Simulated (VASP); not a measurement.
# LiF: supercell bands unfolded

LiF, Fm-3m (no. 225), 8 atoms in the cell. PBE, bands of a supercell unfolded onto the primitive cell; PAW potentials F, Li_sv (PBE set).

## Input

INCAR.step1:
```
SYSTEM = LiF
ALGO     = Normal         ! electronic algorithm
EDIFF    = 1E-6           ! SCF threshold, eV
ENCUT    = 450            ! plane-wave cutoff, eV
GGA      = PE             ! functional
ISMEAR   = 0              ! smearing method
KPAR     = 2            
LASPH    = .True.         ! aspherical terms in the spheres
LCHARG   = .False.        ! write CHGCAR
LREAL    = .False.        ! projectors in reciprocal space
LWAVE    = .False.        ! write WAVECAR
NBANDS   = 12             ! bands
NELM     = 120            ! most SCF steps
PREC     = Accurate       ! precision mode
SIGMA    = 0.02           ! smearing width, eV
```

INCAR.step2, as INCAR.step1 but for:
```
- KPAR = 2
- LREAL = .False.
- LWAVE = .False.
- NBANDS = 12
+ LREAL = Auto
+ LWAVE = .True.
+ NBANDS = 30
+ NCORE = 4
```

INCAR.step3, as INCAR.step2 but for:
```
- LWAVE = .True.
- NCORE = 4
- NELM = 120
+ ISTART = 1
+ LKPROJ = .True.
+ LWAVE = .False.
+ NELM = 3
+ NPAR = 1
```

KPOINTS.step1:
```
k-points
0
Gamma
  14 14 7
```

KPOINTS.step2:
```
k-points
0
Gamma
  7 7 7
```

POSCAR.prim:
```
LiF
1.0
    0.0000000000      2.0140000000      2.0140000000
    2.0140000000      0.0000000000      2.0140000000
    2.0140000000      2.0140000000      0.0000000000
F Li
1 1
Direct
    0.5000000000      0.5000000000      0.5000000000
    0.0000000000      0.0000000000      0.0000000000
```

POSCAR.step1:
```
LiF
1.0
    0.0000000000      2.0140000000      2.0140000000
    2.0140000000      0.0000000000      2.0140000000
    2.0140000000      2.0140000000      0.0000000000
F Li
1 1
Direct
    0.5000000000      0.5000000000      0.5000000000
    0.0000000000      0.0000000000      0.0000000000
```

POSCAR.step2:
```
LiF
1.0
    0.0000000000      4.0280000000      4.0280000000
    4.0280000000      0.0000000000      4.0280000000
    2.0140000000      2.0140000000      0.0000000000
F Li
4 4
Direct
    0.2500000000      0.2500000000      0.5000000000
    0.2500000000      0.7500000000      0.5000000000
    0.7500000000      0.2500000000      0.5000000000
    0.7500000000      0.7500000000      0.5000000000
    0.0000000000      0.0000000000      0.0000000000
    0.0000000000      0.5000000000      0.0000000000
    0.5000000000      0.0000000000      0.0000000000
    0.5000000000      0.5000000000      0.0000000000
```

Commands (each step's output is kept before the next begins):
```
cat potpaw_PBE.64/F/POTCAR potpaw_PBE.64/Li_sv/POTCAR > POTCAR
cp INCAR.step1 INCAR
cp KPOINTS.step1 KPOINTS
cp POSCAR.step1 POSCAR
mpirun -np 4 vasp_std > vasp.out
rm WAVECAR CHG
cp INCAR.step2 INCAR
cp KPOINTS.step2 KPOINTS
cp POSCAR.step2 POSCAR
mpirun -np 4 vasp_std > vasp.out
cp INCAR.step3 INCAR
mpirun -np 1 vasp_std > vasp.out
```

## Result

- Gap after unfolding (eV): 9.14
- Smallest direct gap after unfolding (eV): 9.14
- Mean change of the direct gaps against the primitive cell (eV): 0.001

Levels next to the gap by k point of the primitive cell, with the weight of each level there (of the pseudo-orbitals, which aren't normalised, so it needn't be 1 for a state of one k point):

| k point | Highest filled (eV) | Weight | Lowest empty (eV) | Weight | Gap there in the primitive cell (eV) |
|---|---|---|---|---|---|
| (0, 0, 0) | -1.02 | 0.69 | 8.12 | 1.52 | 9.14 |
| (0.071, 0, 0) | -1.03 | 0.69 | 8.28 | 1.49 | 9.31 |
| (0.071, 0.071, 0) | -1.07 | 0.70 | 8.34 | 1.48 | 9.41 |
| (-0.071, 0.071, 0) | -1.02 | 0.69 | 8.52 | 1.45 | 9.54 |
| (0.143, 0, 0) | -1.06 | 0.70 | 8.67 | 1.42 | 9.73 |
| (0.143, 0.071, 0) | -1.09 | 0.70 | 8.66 | 1.43 | 9.75 |
| (-0.143, 0.071, 0) | -1.04 | 0.69 | 8.95 | 1.37 | 9.99 |
| (0.143, 0.143, 0) | -1.21 | 0.70 | 8.93 | 1.40 | 10.15 |
| (0.214, 0.071, 0.143) | -1.10 | 0.70 | 9.05 | 1.37 | 10.15 |
| (0.214, 0, 0) | -1.11 | 0.70 | 9.14 | 1.32 | 10.25 |
| (0.214, 0.071, 0) | -1.12 | 0.70 | 9.14 | 1.34 | 10.26 |
| (-0.143, 0.143, 0) | -1.05 | 0.69 | 9.43 | 1.29 | 10.48 |
| (-0.214, 0.071, 0) | -1.08 | 0.69 | 9.43 | 1.27 | 10.51 |
| (0.214, 0.143, 0) | -1.28 | 0.70 | 9.40 | 1.33 | 10.67 |
| (0.286, 0.071, 0.143) | -1.13 | 0.70 | 9.56 | 1.28 | 10.69 |
| (-0.286, 0, 0) | -1.16 | 0.70 | 9.53 | 1.21 |  |
| (0.286, 0.071, 0) | -1.18 | 0.70 | 9.59 | 1.24 | 10.77 |
| (-0.286, 0.071, 0) | -1.13 | 0.70 | 9.79 | 1.17 | 10.92 |
| (-0.357, 0, 0) | -1.21 | 0.70 | 9.73 | 1.11 |  |
| (-0.429, 0, 0) | -1.24 | 0.70 | 9.76 | 1.05 |  |

Limits: the cutoff lies under the usual one of these potentials, so the numbers hold a basis-set error.

VASP 6.6.1 took 41 s on 4 cores (Intel Xeon 6975P-C (Granite Rapids)), a shared host.

Refining the calculation:

There is a fault in the input of the VASP run above. ENCUT = 450 eV lies below the default cutoff (ENMAX) of the Li_sv potential. An incomplete basis shows most in the stress, where it acts as a false pressure (Pulay stress), and so also in a relaxed cell. The usual choice for stresses is about 1.3 times the largest ENMAX.

It also printed this warning:

```
You have a (more or less) 'small supercell' and for smaller cells
it is recommended to use the reciprocal-space projection scheme!
The real-space optimization is not efficient for small cells and it
is also less accurate ...
Therefore, set LREAL=.FALSE. in the INCAR file.
```

LREAL = Auto evaluates the projectors on a real-space grid. That approximation is meant to save time in large cells, and LREAL = .FALSE. avoids its error.

So the calculation was run again with these lines in the INCAR, all else as before:

```
ENCUT = 650
LREAL = .FALSE.
```

The warning no longer appears.

|  | first run | second run |
| --- | --- | --- |
| pressure (GPa) | -1.51 | 1.15 |
| gap on the k mesh (eV) | 9.14 | 9.08 |

With the change the pressure rises by 2.66 GPa and the gap falls by 0.06 eV. As far as this setting goes, the second run's values are the better ones. The other settings and the input cell are as before, and weren't tested.

Both runs used VASP 6.6.1, the later one in a build with local bug fixes that don't change this comparison. The second took 88 s on one core of an Intel Xeon 6975P-C, on a shared host.
